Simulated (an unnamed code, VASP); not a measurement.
# CuCl in two plane-wave programs, part 2 of 2

Aim: how closely do two programs agree when they are given the same cell, functional and k mesh? The cell is taken from a series of runs on this material, whose earlier steps may have relaxed, scaled, displaced or heated it; both programs get it as it stands.

VASP 6.6.1 and the unnamed code.

So far: Set-up; VASP: zone-centre phonons, LDA.

## 3. The unnamed code: zone-centre phonons, LDA

Level of this step: the unnamed code beside VASP: Kohn-Sham DFT, plane waves, LDA (unnamed code).

The unnamed code runs on its default PAW (the set named soft_2) files.

The same cell, functional (in two slightly different forms) and mesh now go to the unnamed code, which takes its cutoff from its data sets.

File input.yaml:

```yaml
crystal:
  lattice:
    - [1.8392451304, 1.061888671, 3.003474721]
    - [-1.8392451304, 1.061888671, 3.003474721]
    - [0.0, -2.1237773424, 3.0034747208]
  atoms:
    - { symbol: Cu, position: [0.991504324, 0.991504324, 0.991504324] }
    - { symbol: Cl, position: [0.241504324, 0.241504324, 0.241504324] }
kpoints:
  mp_grid: { grid: [8, 8, 8] }
hamiltonian:
  xc: lda
scf:
  occupations: { method: fixed }
output:
  eigenvalues: true
phonons:
  method: dfpt
  dielectric: true
  rigid_motions: translations
```

The run is started by

```console
> dft run input.yaml --threads 4 --pin off --max-ram 9216MiB --backend cpu --events-out ev --progress --plain --runs-dir out
```

Numbers of over 12 decimals in the logs are rounded to 6 here.

The log of the run:

```text
Warning: crystal.symmetry: narrowed to the stabiliser of the run's FFT grids — unitary ops 24 → 6. A phonons.method: dfpt run fills in the rows of the dynamical matrix that it does not solve by its symmetry operations, which is exact only for operations that map its FFT grids onto themselves: filled in by any other, the frequencies could depend on the order in which like atoms are typed, or, by more than the grids' own error, on where the crystal sits among the grids' points. Excluded: 18 operations. The run can therefore solve more perturbations, solve them on more k-points, or both, and cost more. [rest of the remark cut]
Engine: dft, aarch64-unknown-linux-gnu
Pseudopotentials: kind: paw
Pseudopotential: Cu, paw, valence charge 19, recommended cutoff 420 eV (normal), Cu.paw
Pseudopotential: Cl, paw, valence charge 7, recommended cutoff 420 eV (normal), Cl.paw
Functional definition: SPW92
  exchange = slater_x
  correlation = pw_c
Crystal: 2 atoms, lattice volume = 35.196 Å³
Basis set: ecut = 420 eV, 701 PW (Γ), exchange–correlation on 50×50×50 points (8 copies of the dense FFT grid, shifted against one another)
Bands: 17, of which v1, the nominal top of the filled ones, is band 13 counted from 1 (12 counted from 0)
Symmetry: 24 space group operations
k-points: 150 of 512 (irreducible under 2 space group operations, time reversal used)
Non-local potential: Cu, projectors of the file, l = 0: 3, l = 1: 2, l = 2: 3, l = 3: 1
Non-local potential: Cl, projectors of the file, l = 0: 2, l = 1: 2, l = 2: 2
PAW form: soft (Blöchl's): semilocal exchange-correlation on the pseudo side does not see the compensation charge
PAW frozen core: Cu, regenerated for the run's functional, and the local potential with it (the file was generated under x = pbe(κ = 0.804, μ = 0.219515), c = pbe(β = 0.066725))
PAW frozen core: Cl, regenerated for the run's functional, and the local potential with it (the file was generated under x = pbe(κ = 0.804, μ = 0.219515), c = pbe(β = 0.066725))
PAW one-centre angular grid: Cu, 590 points (default); XC on 64 Gauss nodes
PAW one-centre angular grid: Cl, 110 points (default); XC on 64 Gauss nodes
Initial density: superposition of atomic densities (neutral atoms: chi_scale 0, normalization atom), corrected by the library's trained network
Initial wavefunctions: pseudopotential atomic-orbital guess
Functional: x = slater, c = lda
SCF iter   1: F=—  HF=-7600.585055 eV  |F-HF|=—  |Δ(HF+E_count)|=         —  Δρ=1.89e-2  dr2=6.68e-2  ethr=1.77e-3  ⟨swp⟩=5.0  Hψ=11448  notcnv=0  defer=289
preconditioner: auto → none  [insulator: Δε(μ)=0.446 eV  Ē_g=10.840 eV  n_scr=14 (ndim 8)  ℏωp=26.6 eV  f_vac=0.106  ε∞_Penn≈7.0]
SCF iter   2: F=—  HF=-7600.591457 eV  |F-HF|=—  |Δ(HF+E_count)|=   6.40e-3  Δρ=1.90e-2  dr2=8.22e-2  ethr=2.57e-4  ⟨swp⟩=2.0  Hψ=5875  notcnv=0  defer=286
SCF iter   3: F=—  HF=-7600.568005 eV  |F-HF|=—  |Δ(HF+E_count)|=   2.35e-2  Δρ=3.07e-3  dr2=1.39e-3  ethr=2.57e-4  ⟨swp⟩=2.0  Hψ=3653  notcnv=0  defer=295
SCF iter   4: F=—  HF=-7600.567743 eV  |F-HF|=—  |Δ(HF+E_count)|=   2.62e-4  Δρ=1.07e-3  dr2=1.57e-4  ethr=5.35e-6  ⟨swp⟩=2.0  Hψ=4044  notcnv=0  defer=296
SCF iter   5: F=—  HF=-7600.567714 eV  |F-HF|=—  |Δ(HF+E_count)|=   2.98e-5  Δρ=4.74e-5  dr2=5.70e-7  ethr=6.03e-7  ⟨swp⟩=1.0  Hψ=2613  notcnv=0  defer=74
SCF iter   6: F=—  HF=-7600.567710 eV  |F-HF|=—  |Δ(HF+E_count)|=   3.76e-6  Δρ=1.13e-5  dr2=2.97e-8  ethr=2.19e-9  ⟨swp⟩=2.7  Hψ=3841  notcnv=0
SCF iter   7: F=—  HF=-7600.567710 eV  |F-HF|=—  |Δ(HF+E_count)|=   5.85e-9  Δρ=1.40e-6  dr2=2.30e-10  ethr=1.14e-10  ⟨swp⟩=2.1  Hψ=3205  notcnv=0
SCF iter   8: F=-7600.567710 eV  HF=-7600.567710 eV  |F-HF|=4.55e-12  |Δ(HF+E_count)|=  7.28e-11  Δρ=1.06e-7  dr2=3.17e-12  ethr=1.00e-12  ⟨swp⟩=7.7  Hψ=14507  notcnv=0
SCF 1 converged in 8 iterations: F = -7600.567710 eV  dr2 = 3.17e-12
  greatest PAW one-centre occupation: 1.000 electrons in one spin orbital (limit 2), on the Cu atom at site 0 (counted from 0), in its partial waves of l = 1
DFPT response loops at Γ: preconditioner auto → none (the input reference at scf.mixing.eps_inf says where Resta's filter doesn't serve); β = 0.50; Broyden in place of MSR1
── the response to a field inside a basis, on 8×8×8 k-points: an SCF that follows is theirs, and a resumed run solves both again ──
Bands: 14, of which v1, the nominal top of the filled ones, is band 13 counted from 1 (12 counted from 0)
k-points: 60 of 512 (irreducible under 6 space group operations, time reversal used)
Initial density: handed on by an earlier stage of this run
Initial wavefunctions: pseudopotential atomic-orbital guess (no wavefunctions were taken with the density)
Eigensolver: Dense (60 Hₖ)
SCF iter   1: F=—  HF=-7600.567757 eV  |F-HF|=—  |Δ(HF+E_count)|=         —  Δρ=2.01e-4  dr2=1.92e-6  ethr=1.00e-1
preconditioner: auto → none  [insulator: Δε(μ)=0.918 eV  Ē_g=8.475 eV  n_scr=14 (ndim 8)  ℏωp=26.6 eV  f_vac=0.093  ε∞_Penn≈10.8]
SCF iter   2: F=—  HF=-7600.567758 eV  |F-HF|=—  |Δ(HF+E_count)|=   1.12e-6  Δρ=2.29e-4  dr2=1.08e-5  ethr=7.39e-9
SCF iter   3: F=—  HF=-7600.567758 eV  |F-HF|=—  |Δ(HF+E_count)|=   2.37e-7  Δρ=1.71e-4  dr2=5.39e-6  ethr=7.39e-9
SCF iter   4: F=-7600.567757 eV  HF=-7600.567757 eV  |F-HF|=5.00e-10  |Δ(HF+E_count)|=   1.68e-6  Δρ=1.26e-5  dr2=1.45e-8  ethr=7.39e-9
SCF 1 converged in 4 iterations: F = -7600.567757 eV  dr2 = 1.45e-8
DFPT response loops at Γ: mixed as the last ones told, above
WARN: field response: ε∞ stands inside a basis, on 8×8×8 points; the force constants stand on the 8×8×8 k-mesh, whose period is 13.61 times the interband length at k = (0.0000, 0.0000, 0.0000), direct gap 0.639 eV, under 14: take them and everything formed from them as unconverged, and compare with a denser kpoints.mp_grid
SCF converged after 8 iterations
Free energy (F): -7600.567710 eV
Harris-Foulkes:  -7600.567710 eV  (|F-HF|=4.55e-12)
Internal energy: -7600.567710 eV  (E = F + TS)
E sigma→0 (E₀):  -7600.567710 eV
Fermi energy:    8.631524 eV
--- Per-component energies (eV) ---
  E_band       = -493.242496
  E_kinetic    = 463.966376
  E_local      = -5677.984768  (includes V_loc(G=0)·N_el)
  E_nonlocal   = 439.462482
  E_hartree    = 2494.803226
  E_xc         = -193.531394
  E_vxc        = -235.104267  (∫ρ·V_xc dr)
  E_paw        = -2231.054622  (= ΣΔE_a)
  E_vpaw       = -473.189116  (= ΣTr[D̂ρ^β])
  E_aug_tail   = 0.000264  (compensation charges beyond the density's cutoff)
  E_ewald      = -2896.869426
  E_core_change = 0.640152  (= ΣΔE_core)
  E_smearing   = -0.000000  (= −TS)
  E_closure    = 0.000000  (closes the sum)
  Σ components = -7600.567710   (vs F -7600.567710, Δ=0.00e0)
--- Band table (eV; the first three rows and the last of 150) ---
  k-point 0: bands = [... 9 lower, 6.6363, 8.6315, 8.6315, 8.6315, 9.2707, 15.1707, 15.1707, 15.1707]
  k-point 1: bands = [... 9 lower, 6.6243, 8.1386, 8.5315, 8.5315, 10.0127, 14.8685, 15.4032, 15.4032]
  k-point 2: bands = [... 9 lower, 6.6239, 7.5007, 8.2846, 8.2846, 11.0336, 14.6904, 15.7515, 15.7515]
  k-point 149: bands = [... 9 lower, 6.7251, 6.8001, 7.8783, 7.8783, 11.5771, 15.6616, 15.6616, 15.8346]
--- Phonons (Γ-DFPT): 4 representative perturbations + reference, on 150 of 512 k-points (Σ response iterations 13) ---
  ASR residual: 5.417e-5 → 0.000e0 eV/Å²; symmetrization residual: 3.873e-6 eV/Å²
  The last average, over the group as it would stand without the narrowing to the FFT grids, took up to 1.361e-6 eV/Å² of the zone centre's force constants
  ASR residual per site (eV/Å²): 4.02e-5 5.42e-5
  Γ frequencies (cm⁻¹): 0.00 0.00 0.00 191.54 191.54 191.54
  ε∞ (high-frequency dielectric tensor):
        5.616402     0.000000     0.000000
        0.000000     5.616402    -0.000000
        0.000000    -0.000000     5.616402
  ε⁰ (static dielectric tensor: ions relaxed, cell fixed):
        7.292563     0.000000     0.000000
        0.000000     7.292563    -0.000000
        0.000000    -0.000000     7.292563
  ε⁰ − ε∞ (ionic part):
        1.676161    -0.000000    -0.000000
       -0.000000     1.676161    -0.000000
       -0.000000    -0.000000     1.676161
  softest optical mode at Γ: 191.54 cm⁻¹; the repairs (sum rule, projections) moved no ω² at Γ by more than (0.81 cm⁻¹)²
  Born effective charges Z* (e; rows j = field, columns β = displacement):
    site 0:
         1.00047    0.00000   -0.00000
        -0.00000    1.00047   -0.00000
        -0.00000   -0.00000    1.00047
    site 1:
        -1.00047   -0.00000    0.00000
         0.00000   -1.00047    0.00000
         0.00000    0.00000   -1.00047
  Z* charge neutrality: 1.347e-4 e pre-enforcement
  solved inside a basis spanned on kpoints, on 8×8×8 k-points, its susceptibility summed on 12×12×12: ε∞ is read to err by 2.0e-2, Z* by 1.9e-2 e (field_mesh: kpoints solves on kpoints); Z* is corrected for what the basis lacks
  optical modes at Γ without the LO–TO term, one row a degenerate level:
      ω (cm⁻¹)  modes    IR ((D/Å)²/amu)
        191.54      3             3.0444
  optical modes at Γ + LO–TO along q̂ = [1.0000, 0.0000, 0.0000]:
      ω (cm⁻¹)  modes    IR ((D/Å)²/amu)
        191.54      2             2.0296
        218.26      1             1.0148
  optical modes at Γ + LO–TO along q̂ = [0.0000, 1.0000, 0.0000]:
      ω (cm⁻¹)  modes    IR ((D/Å)²/amu)
        191.54      2             2.0296
        218.26      1             1.0148
  optical modes at Γ + LO–TO along q̂ = [0.0000, 0.0000, 1.0000]:
      ω (cm⁻¹)  modes    IR ((D/Å)²/amu)
        191.54      2             2.0296
        218.26      1             1.0148
```

Elapsed: 19 s, on 4 threads of Arm Neoverse V2, shared host; peak memory 0.6 GiB.

## 4. Side by side

Known differences besides the potentials themselves: the two LDA forms differ slightly; fixed occupations in the unnamed code, narrow Gaussian smearing in VASP; VASP's response is taken on the typed mesh, the unnamed code refines its own for the field response alone; the data sets hold 26 valence electrons in the unnamed code (on its default PAW (the set named soft_2) files) and 18 in VASP; the cutoff is 420 eV in the unnamed code and 600 eV in VASP; VASP's log shows a relativistic correction to its local exchange, the unnamed code's none. Total energies have different zeros and are not compared.

Compared:

```csv
quantity,unnamed code,VASP,difference
ε∞ xx,5.62,6.05,-7.22 %
ε∞ yy,5.62,6.05,-7.22 %
ε∞ zz,5.62,6.05,-7.22 %
Born charge of Cu1 (mean of the diagonal) (e),1.00,1.06,-0.06
Born charge of Cl2 (mean of the diagonal) (e),-1.00,-1.06,+0.06
optical mode 1 to 3 (cm⁻¹),191.5,194.2,-1.38 %
```

Modes are paired by rising frequency, not by their patterns, so a pair may set unlike modes beside each other; they are those without the splitting of longitudinal modes.

## 5. Summary of results

```yaml
difference_in_eps_infinity_xx_zone_centre_phonons_lda: -7.2 %
```

The difference in ε∞ xx is -7.2 % (zone-centre phonons, LDA), beyond the 5 % picked in this series as the mark of a large difference. The data sets hold unlike numbers of valence electrons (26 in the unnamed code and 18 in VASP), so part of the differences may come from the potentials. What causes the difference of the zone-centre phonons, LDA pair stays open here. Such differences can come from data sets, numerical settings and the points named under the comparisons, not from the functional's error against experiment.

## Going back: too coarse a k mesh for the dielectric tensor

The run discussed here is from an earlier part, so its input isn't shown above.

The dielectric tensor of VASP's phonon run of CuCl at LDA comes from a 8×8×8 mesh. It converges far more slowly with the k mesh than the energy does, because the transitions with the least energy weigh most and often lie in a small part of the zone. VASP doesn't warn of that, so only denser meshes can show it.

The rerun has a denser mesh (without the modes, to save time). Changes to INCAR:

```diff
-IBRION = 8
-KPAR = 2
+KPAR = 1
```

KPOINTS:

```
Automatic mesh
0
Gamma
24 24 24
0 0 0
```

VASP rounds the bands to 16 for these ranks. The runs of the test:

| run | k mesh | ε∞ xx | Born charge xx of the first Cu (e) | Born charge xx of the first Cl (e) |
| --- | --- | --- | --- | --- |
| first run | 8×8×8 | 6.054 | 1.061 | -1.061 |
| the same again | 8×8×8 | 6.054 | 1.061 | -1.061 |
| test | 12×12×12 | 5.580 | 1.016 | -1.016 |
| test | 16×16×16 | 5.504 | 1.011 | -1.011 |
| rerun | 24×24×24 | 5.485 | 1.009 | -1.009 |

The last step of the series changes these results by at most 0.019 in ε∞ and 0.002 e, which is about how well the rerun is converged in this setting. The first run was on 2 MPI ranks of Intel Xeon Platinum 8559C (Emerald Rapids), shared host. The new runs used another build of VASP 6.6.1, on 8 MPI ranks of AMD EPYC (Zen 3) in a virtual machine, shared host.

ε∞ xx goes from 6.054 to 5.485 (-9.4 %), the Born charge xx of the first Cu goes from 1.061 to 1.009 e (-4.9 %) and the Born charge xx of the first Cl goes from -1.061 to -1.009 e (-4.9 %). The new values replace the first ones. Whatever else rests on the first run is still printed as it gave it, and may be off too.

Beside the unnamed code, whose run is unchanged and keeps its own mesh (differences are the unnamed code less VASP):

| quantity | unnamed code | VASP, first | VASP, rerun | difference, first | difference, rerun |
| --- | --- | --- | --- | --- | --- |
| ε∞ xx | 5.616 | 6.054 | 5.485 | -0.437 | +0.131 |
| mean Born charge of the first Cu (e) | 1.000 | 1.061 | 1.009 | -0.060 | -0.009 |
| mean Born charge of the first Cl (e) | -1.000 | -1.061 | -1.009 | +0.060 | +0.009 |

The rerun lies closer to the unnamed code in every row.

[Lines on the potential files, build, host, timing and source positions are cut from VASP's logs without a mark.]

[Logs are printed without paths, hosts, clocks, repeated set-up lines and the standing remarks that a program may print on its own settings, such as how far it seeks lower states.]

[Hosts, paths, dates, database ids (printed as entryN), source tags and the programs' standing remarks are cut or masked in the printed files.]

[VASP runs that did not converge can be left out without a line of their own.]
